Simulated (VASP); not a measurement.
# MgO (Immm) in VASP: notebook, part 2 of 2

VASP 6.6.1.

## 3. Single point, LDA (strain +0.0125 x Voigt [0, 0, 0, 0, 0, 1])

INCAR reads:

```
SYSTEM = MgO
PREC = Accurate
ENCUT = 520
EDIFF = 1E-7
ISMEAR = 0
SIGMA = 0.05
LREAL = .False.
LASPH = .True.
NELM = 100
ALGO = Normal
ISIF = 2
LWAVE = .False.
LCHARG = .True.
GGA = CA
LELF = .True.
LVHAR = .True.
NBANDS = 11
```

KPOINTS reads:

```
regular mesh
0
Gamma
  10 10 10
  0 0 0
```

POSCAR reads:

```
MgO
1.0
    0.0133446875      2.1351500000      2.1351500000
    2.1351500000      0.0133446875      2.1351500000
    2.1484946875      2.1484946875      0.0000000000
Mg O
1 1
Direct
    0.0000000000      0.0000000000      0.0000000000
    0.5000000000      0.5000000000      0.5000000000
```

Potentials or basis: VASP PAW LDA potentials, release 64 (Mg, O).

Launch:

```sh
$ cat potpaw_LDA.64/Mg/POTCAR potpaw_LDA.64/O/POTCAR > POTCAR
$ mpirun -np 1 vasp_std > vasp.out
```

OUTCAR:

```text
SYSTEM = MgO
   PREC = Accurate
   ENCUT = 520
   EDIFF = 1E-7
   ISMEAR = 0
   LREAL = .False.
   LASPH = .True.
   NELM = 100
   ISIF = 2
   GGA = CA

 ion  position               nearest neighbor table
   1  0.000  0.000  0.000-   2 2.14   2 2.14   2 2.14   2 2.14   2 2.14   2 2.14
   2  0.500  0.500  0.500-   1 2.14   1 2.14   1 2.14   1 2.14   1 2.14   1 2.14

  LATTYP: Found a body centered orthorhombic cell.
 ALAT       =     3.0006858497
 B/A-ratio  =     1.0125786164
 C/A-ratio  =     1.4231079873

  Lattice vectors:

 A1 = (   2.1351500000,   0.0133446875,  -2.1351500000)
 A2 = (  -2.1351500000,  -0.0133446875,  -2.1351500000)
 A3 = (   0.0133446875,   2.1351500000,   2.1351500000)

Analysis of symmetry for initial positions (statically):
=====================================================================
 Subroutine PRICEL returns:
 Original cell was already a primitive cell.

 Routine SETGRP: Setting up the symmetry group for a
 body centered orthorhombic supercell.

 Subroutine GETGRP returns: Found  8 space group operations
 (whereof  8 operations were pure point group operations)
 out of a pool of  8 trial point group operations.

The static configuration has the point symmetry D_2h.
[... 165 lines left out ...]
 fundamental gap:      4.2175733115
 Fermi energy:         2.9041430477

 k-point     1 :       0.0000    0.0000    0.0000
  band No.  band energies     occupation
      1     -14.2162      2.00000
      2       2.5300      2.00000
      3       2.5751      2.00000
      4       2.6221      2.00000
      5       6.8396      0.00000
      6      17.7009      0.00000
      7      17.8785      0.00000
      8      18.0542      0.00000
      9      21.7912      0.00000
     10      23.3883      0.00000
     11      23.3909      0.00000
[... 309 lines left out ...]
 k-point    24 :       0.4000    0.3000    0.0000
  band No.  band energies     occupation
      1     -13.0091      2.00000
      2      -0.9151      2.00000
      3       1.3636      2.00000
      4       1.4519      2.00000
      5      11.5091      0.00000
      6      12.4782      0.00000
      7      15.4710      0.00000
      8      19.7794      0.00000
      9      20.2371      0.00000
     10      26.6287      0.00000
     11      28.4656      0.00000

 [... further k-points ...]
[... 5 lines left out ...]
  --------------------------------------------------------------------------------------
  -------------------------------------------------------------------------------------
  Total       -1.6083559     -1.6083559     -1.6120006     -0.2156402      0.0000000      0.0000000
  in kB     -132.3715129   -132.3715129   -132.6714779    -17.7477047      0.0000000      0.0000000
  external PRESSURE =    -132.4715013 kB  Pullay stress =       0.0000000 kB

 VOLUME and BASIS-vectors are now :
 -----------------------------------------------------------------------------
  energy-cutoff  :      520.00
  volume of cell :       19.47
      direct lattice vectors                 reciprocal lattice vectors
     0.013344688  2.135150000  2.135150000    -0.235648387  0.235648387  0.234175585
     2.135150000  0.013344688  2.135150000     0.235648387 -0.235648387  0.234175585
     2.148494687  2.148494687  0.000000000     0.232721078  0.232721078 -0.234175585

 POSITION                                       TOTAL-FORCE (eV/Angst)
 -----------------------------------------------------------------------------------
      0.00000      0.00000      0.00000        -0.000000      0.000000     -0.000000
      2.14849      2.14849      2.13515         0.000000     -0.000000      0.000000
 -----------------------------------------------------------------------------------
    total drift:                               -0.000000     -0.000000      0.000000

  FREE ENERGIE OF THE ION-ELECTRON SYSTEM (eV)
  ---------------------------------------------------
  free  energy   TOTEN  =       -13.3725620001 eV

  energy  without entropy=      -13.3725620001  energy(sigma->0) =      -13.37256200
```

OSZICAR:

```text
N       E                     dE             d eps       ncg     rms          rms(c)
DAV:   1     0.112166519155E+02    0.11217E+02   -0.45336E+03  4386   0.638E+02
DAV:   2    -0.143826686767E+02   -0.25599E+02   -0.24877E+02  4330   0.133E+02
DAV:   3    -0.149346099490E+02   -0.55194E+00   -0.55157E+00  4566   0.165E+01
DAV:   4    -0.149358472187E+02   -0.12373E-02   -0.12372E-02  4104   0.899E-01
DAV:   5    -0.149358509667E+02   -0.37479E-05   -0.37479E-05  4446   0.465E-02    0.700E+00
DAV:   6    -0.134407820981E+02    0.14951E+01   -0.90909E+00  3921   0.160E+01    0.233E+00
DAV:   7    -0.133980407885E+02    0.42741E-01   -0.84099E-02  4170   0.239E+00    0.130E+00
DAV:   8    -0.133731777204E+02    0.24863E-01   -0.37089E-02  3981   0.190E+00    0.252E-01
DAV:   9    -0.133727469877E+02    0.43073E-03   -0.46530E-04  4314   0.161E-01    0.149E-01
DAV:  10    -0.133725626366E+02    0.18435E-03   -0.44875E-04  4023   0.178E-01    0.620E-03
DAV:  11    -0.133725619927E+02    0.64398E-06   -0.48441E-06  4305   0.120E-02    0.262E-03
DAV:  12    -0.133725620001E+02   -0.74048E-08   -0.64834E-08  3492   0.202E-03
   1 F= -.13372562E+02 E0= -.13372562E+02  d E =-.423880E-18
```

stdout:

```text
POSCAR found type information on POSCAR MgO
 POSCAR found :  2 types and       2 ions
 scaLAPACK will be used
 LDA part: xc-table for (Slater(with rela. corr.)+CA(PZ))
 , standard interpolation
 POSCAR, INCAR and KPOINTS ok, starting setup
 FFT: planning ... GRIDC
 FFT: planning ... GRID_SOFT
 FFT: planning ... GRID
 WAVECAR not read
 entering main loop
```

Wall time 16 s (1 thread of AMD EPYC 9R45 (Zen 5), shared host); peak memory 0.13 GiB.

Results:

| Item | Value |
| --- | --- |
| Free energy | -13.3726 eV |
| Pressure | -13.2 GPa |
| Band gap on the k mesh | 4.22 eV, direct |

Stress tensor (GPa, compression positive):
```
-13.24  -1.77   0.00
 -1.77 -13.24   0.00
  0.00   0.00 -13.27
```

Caveat: the cell differs from its parent crystal (strain +0.0125 x Voigt [0, 0, 0, 0, 0, 1]).

## 4. Single point, LDA (strain +0.0250 x Voigt [0, 0, 0, 0, 0, 1])

INCAR reads:

```
SYSTEM = MgO
PREC = Accurate
ENCUT = 600
EDIFF = 1E-6
ISMEAR = 0
SIGMA = 0.05
LREAL = .FALSE.
LASPH = .TRUE.
NELM = 120
ALGO = Normal
ISIF = 2
LWAVE = .FALSE.
LCHARG = .FALSE.
GGA = CA
NBANDS = 15
GGA_COMPAT = .FALSE.
```

KPOINTS reads:

```
regular mesh
0
G
  10 10 10
  0 0 0
```

POSCAR reads:

```
MgO
1.0
    0.0266893750      2.1351500000      2.1351500000
    2.1351500000      0.0266893750      2.1351500000
    2.1618393750      2.1618393750      0.0000000000
Mg O
1 1
Direct
    0.0000000000      0.0000000000      0.0000000000
    0.5000000000      0.5000000000      0.5000000000
```

Potentials or basis: VASP PAW LDA potentials, release 64 (Mg_sv, O).

Launch:

```sh
$ cat potpaw_LDA.64/Mg_sv/POTCAR potpaw_LDA.64/O/POTCAR > POTCAR
$ mpirun -np 1 vasp_std > vasp.out
```

OUTCAR:

```text
SYSTEM = MgO
   PREC = Accurate
   ENCUT = 600
   EDIFF = 1E-6
   ISMEAR = 0
   LREAL = .FALSE.
   LASPH = .TRUE.
   NELM = 120
   ISIF = 2
   GGA = CA

 ion  position               nearest neighbor table
   1  0.000  0.000  0.000-
   2  0.500  0.500  0.500-

  LATTYP: Found a body centered orthorhombic cell.
 ALAT       =     2.9818136116
 B/A-ratio  =     1.0253164557
 C/A-ratio  =     1.4321149999

  Lattice vectors:

 A1 = (   2.1351500000,   0.0266893750,  -2.1351500000)
 A2 = (  -2.1351500000,  -0.0266893750,  -2.1351500000)
 A3 = (   0.0266893750,   2.1351500000,   2.1351500000)

Analysis of symmetry for initial positions (statically):
=====================================================================
 Subroutine PRICEL returns:
 Original cell was already a primitive cell.

 Routine SETGRP: Setting up the symmetry group for a
 body centered orthorhombic supercell.

 Subroutine GETGRP returns: Found  8 space group operations
 (whereof  8 operations were pure point group operations)
 out of a pool of  8 trial point group operations.

The static configuration has the point symmetry D_2h.

Analysis of symmetry for dynamics (positions and initial velocities):
=====================================================================
 Subroutine PRICEL returns:
 Original cell was already a primitive cell.

 Routine SETGRP: Setting up the symmetry group for a
 body centered orthorhombic supercell.

 Subroutine GETGRP returns: Found  8 space group operations
 (whereof  8 operations were pure point group operations)
 out of a pool of  8 trial point group operations.

The dynamic configuration has the point symmetry D_2h.

 Subroutine INISYM returns: Found  8 space group operations
 (whereof  8 operations are pure point group operations),
 and found     1 'primitive' translations

----------------------------------------------------------------------------------------

                                     Primitive cell

  volume of cell :      19.4647

  direct lattice vectors                    reciprocal lattice vectors
     0.026689375  2.135150000  2.135150000    -0.237139833  0.237139833  0.234175585
     2.135150000  0.026689375  2.135150000     0.237139833 -0.237139833  0.234175585
     2.161839375  2.161839375  0.000000000     0.231284528  0.231284528 -0.234175585

  length of vectors
     3.019676037  3.019676037  3.057302564     0.409033990  0.409033990  0.402272632

  position of ions in fractional coordinates (direct lattice)
     0.000000000  0.000000000  0.000000000
     0.500000000  0.500000000  0.500000000

  ion indices of the primitive-cell ions
   primitive index   ion index
                 1           1
                 2           2

----------------------------------------------------------------------------------------

 KPOINTS: regular mesh

Automatic generation of k-mesh.
 Grid dimensions read from file:
 generate k-points for:   10   10   10

 Generating k-lattice:

  Cartesian coordinates                     Fractional coordinates (reciprocal lattice)
    -0.023713983  0.023713983  0.023417558     0.100000000  0.000000000  0.000000000
     0.023713983 -0.023713983  0.023417558     0.000000000  0.100000000  0.000000000
     0.023128453  0.023128453 -0.023417558    -0.000000000 -0.000000000  0.100000000

  Length of vectors
     0.040903399  0.040903399  0.040227263

  Shift w.r.t. Gamma in fractional coordinates (k-lattice)
     0.000000000  0.000000000  0.000000000

 Subroutine IBZKPT returns following result:
 ===========================================

 Found    171 irreducible k-points:

 Following reciprocal coordinates:
            Coordinates               Weight
  0.000000  0.000000  0.000000      1.000000
  0.100000 -0.000000  0.000000      4.000000
  0.200000 -0.000000  0.000000      4.000000
  0.300000 -0.000000  0.000000      4.000000
  0.400000 -0.000000  0.000000      4.000000
  0.500000 -0.000000  0.000000      2.000000
[... 16 lines left out ...]
  0.300000  0.300000  0.000000      2.000000
  0.400000  0.300000  0.000000      4.000000
 [... further k-points ...]
   k-points           NKPTS =    171   k-points in BZ     NKDIM =    171   number of bands    NBANDS=     15
   number of dos      NEDOS =    301   number of ions     NIONS =      2
   total plane-waves  NPLWV =  13824
   dimension x,y,z NGX =    24 NGY =   24 NGZ =   24
   dimension x,y,z NGXF=    48 NGYF=   48 NGZF=   48
   ions per type =               1   1
   NGX,Y,Z   is equivalent  to a cutoff of  13.21, 13.21, 13.05 a.u.
   NGXF,Y,Z  is equivalent  to a cutoff of  26.43, 26.43, 26.10 a.u.
 SYSTEM =  MgO
   PREC   = accura    normal or accurate (medium, high low for compatibility)
   ISTART =      0    job   : 0-new  1-cont  2-samecut
   ICHARG =      2    charge: 1-file 2-atom 10-const
   ISPIN  =      1    spin polarized calculation?
   LNONCOLLINEAR =      F non collinear calculations
   LSORBIT =      F    spin-orbit coupling
   LASPH  =      T    aspherical Exc in radial PAW
   ENCUT  =  600.0 eV  44.10 Ry    6.64 a.u.   6.03  6.03  6.11*2*pi/ulx,y,z
   NELM   =    120;   NELMIN=  2; NELMDL= -5     # of ELM steps
   EDIFF  = 0.1E-05   stopping-criterion for ELM
   LREAL  =      F    real-space projection
   EDIFFG = 0.1E-04   stopping-criterion for IOM
   NSW    =      0    number of steps for IOM
   IBRION =     -1    ionic relax: 0-MD 1-quasi-New 2-CG
   NFREE  =      0    steps in history (QN), initial steepest desc. (CG)
   ISIF   =      2    stress and relaxation
   ISYM   =      2    0-nonsym 1-usesym 2-fastsym
   POTIM  = 0.5000    time-step for ionic-motion
   TEBEG  =    0.0;   TEEND  =   0.0 temperature during run
   PSTRESS=    0.0 pullay stress
   NELECT =      16.0000    total number of electrons
   NUPDOWN=      -1.0000    fix difference up-down
   EMIN   =  10.00;   EMAX   =-10.00  energy-range for DOS
   EFERMI =   0.00;   METHOD = LEGACY
   ISMEAR =     0;   SIGMA  =   0.05  broadening in eV -4-tet -1-fermi 0-gaus
   EFERMI_NEDOS =   21; number of points for ismear=-14 and -15
   IALGO  =     38    algorithm
   IMIX   =      4    mixing-type and parameters
     AMIX     =   0.40;   BMIX     =  1.00
     AMIX_MAG =   1.60;   BMIX_MAG =  1.00
  volume/ion in A,a.u.               =       9.73        65.68
  Fermi-wavevector in a.u.,A,eV,Ry     =   1.533554  2.897997 31.998014  2.351788
  Thomas-Fermi vector in A             =   2.640605
   LORBIT       =      0    0 simple, 1 ext, 2 COOP (PROOUT), +10 PAW based schemes
   GGA     = CA    functional components
   LHFCALC =     F    Hartree Fock is set to
   AEXX    =    0.0000 exact exchange contribution
   IVDW    =     0    specifies the selected vdW correction
   LEPSILON=     F    determine dielectric tensor
   LRPA    =     F    only Hartree local field effects (RPA)
 non-spin polarized calculation
 Gauss-broadening in eV      SIGMA  =   0.05
  energy-cutoff  :      600.00
  volume of cell :       19.46
 maximum number of plane-waves:       665
   NGX = 13   NGY = 13   NGZ = 13

 number of electron      16.0000023 magnetization

 Free energy of the ion-electron system (eV)
  ---------------------------------------------------
  ext. energy  EPLUGINS =         0.00000000
  ---------------------------------------------------
  free energy    TOTEN  =       -13.19443580 eV

  energy without entropy =      -13.19443580  energy(sigma->0) =      -13.19443580

 E-fermi :   2.7117     XC(G=0): -11.7233

 val. band max:        2.3920783488   @ k =   0.0000   0.0000   0.0000
 cond. band min:       6.5837984723   @ k =   0.0000   0.0000   0.0000
 fundamental gap:      4.1917201235
 Fermi energy:         2.7117143723

 k-point     1 :       0.0000    0.0000    0.0000
  band No.  band energies     occupation
      1     -69.1812      2.00000
      2     -36.6570      2.00000
      3     -36.6525      2.00000
      4     -36.6481      2.00000
      5     -14.4806      2.00000
      6       2.2087      2.00000
      7       2.2964      2.00000
      8       2.3921      2.00000
      9       6.5838      0.00000
     10      17.2485      0.00000
     11      17.6056      0.00000
     12      17.9552      0.00000
     13      21.5015      0.00000
     14      23.1062      0.00000
     15      23.1167      0.00000
[... 397 lines left out ...]
 k-point    24 :       0.4000    0.3000    0.0000
  band No.  band energies     occupation
      1     -69.1728      2.00000
      2     -36.7070      2.00000
      3     -36.6784      2.00000
      4     -36.6686      2.00000
      5     -13.2728      2.00000
      6      -1.1733      2.00000
      7       1.1132      2.00000
      8       1.1505      2.00000
      9      11.1837      0.00000
     10      12.2856      0.00000
     11      15.2223      0.00000
     12      19.3875      0.00000
     13      20.0992      0.00000
     14      26.3249      0.00000
     15      28.2022      0.00000

 [... further k-points ...]
[... 5 lines left out ...]
  --------------------------------------------------------------------------------------
  -------------------------------------------------------------------------------------
  Total       -1.3831164     -1.3831164     -1.3980014     -0.4252826      0.0000000      0.0000000
  in kB     -113.8471101   -113.8471101   -115.0723230    -35.0058705      0.0000000      0.0000000
  external PRESSURE =    -114.2555144 kB  Pullay stress =       0.0000000 kB

 VOLUME and BASIS-vectors are now :
 -----------------------------------------------------------------------------
  energy-cutoff  :      600.00
  volume of cell :       19.46
      direct lattice vectors                 reciprocal lattice vectors
     0.026689375  2.135150000  2.135150000    -0.237139833  0.237139833  0.234175585
     2.135150000  0.026689375  2.135150000     0.237139833 -0.237139833  0.234175585
     2.161839375  2.161839375  0.000000000     0.231284528  0.231284528 -0.234175585

 POSITION                                       TOTAL-FORCE (eV/Angst)
 -----------------------------------------------------------------------------------
      0.00000      0.00000      0.00000         0.000000     -0.000000     -0.000000
      2.16184      2.16184      2.13515        -0.000000      0.000000      0.000000
 -----------------------------------------------------------------------------------
    total drift:                                0.000000     -0.000000     -0.000000

  FREE ENERGIE OF THE ION-ELECTRON SYSTEM (eV)
  ---------------------------------------------------
  free  energy   TOTEN  =       -13.1944357966 eV

  energy  without entropy=      -13.1944357966  energy(sigma->0) =      -13.19443580
```

It used 75 s of CPU time on 1 thread of AMD EPYC 7R13 Processor (Zen 3), on a shared host.

What came out:

| Quantity | Value |
| --- | --- |
| Free energy | -13.1944 eV |
| Pressure | -11.4 GPa |
| Band gap on the k mesh | 4.19 eV, direct |

Stress tensor (GPa, compression positive):
```
-11.38  -3.50   0.00
 -3.50 -11.38   0.00
  0.00   0.00 -11.51
```

Caveat: the cell differs from its parent crystal (strain +0.0250 x Voigt [0, 0, 0, 0, 0, 1]); the cutoff is under 1.25 times the usual one of these potentials, so pressure, stress and relaxed cells hold a basis-set (Pulay) error.

## 5. Summary

| potentials or basis | cell | cutoff (eV) | second run | gap on the mesh (eV) | pressure (GPa) |
| --- | --- | --- | --- | --- | --- |
| VASP PAW LDA potentials, release 64 (Mg, O) | a = 3.020, b = 3.020, c = 3.076 Å, angles 59.4, 59.4, 58.8°, 2 atoms | 520 | - | 4.11 | -13.2 |
| VASP PAW LDA potentials, release 64 (Mg, O) | a = 3.020, b = 3.020, c = 3.038 Å, angles 59.8, 59.8, 59.6°, 2 atoms | 520 | - | 4.22 | -13.2 |
| VASP PAW LDA potentials, release 64 (Mg_sv, O) | a = 3.020, b = 3.020, c = 3.057 Å, angles 59.6, 59.6, 59.2°, 2 atoms | 600 | valence_matched | 4.19 | -11.4 |

Alike in all rows: task single point; level LDA; no spin polarisation; k mesh 10 × 10 × 10; smearing gaussian 0.05 eV.

Caveats: the cutoff is under 1.25 times the usual one of these potentials, so pressure, stress and relaxed cells hold a basis-set (Pulay) error (some runs).

Total energies depend on the potentials used, so only differences within one code and one set of settings carry meaning.

A closer look at the VASP input:

A setting needs another look in one of the VASP runs behind these results (MgO, LDA, 10×10×10 mesh, Mg_sv). ENCUT = 600 eV leaves little margin over the default cutoff (ENMAX) of the Mg_sv potential. An incomplete basis shows most in the stress, where it acts as a false pressure (Pulay stress), and so also in a relaxed cell. The usual choice for stresses is about 1.3 times the largest ENMAX.

So the calculation was run again with this line in the INCAR, all else as before:

```
ENCUT = 650
```

|  | first run | second run |
| --- | --- | --- |
| pressure (GPa) | -11.43 | -11.76 |
| gap on the k mesh (eV) | 4.19 | 4.19 |

With the change the pressure falls by 0.33 GPa. As far as this setting goes, the second run's values are the better ones. The other settings and the input cell are as before, and weren't tested.

Both runs used VASP 6.6.1, the later one in a build with local bug fixes that don't change this comparison. The second took 32 s on one core of an Intel Xeon 6975P-C, on a shared host.
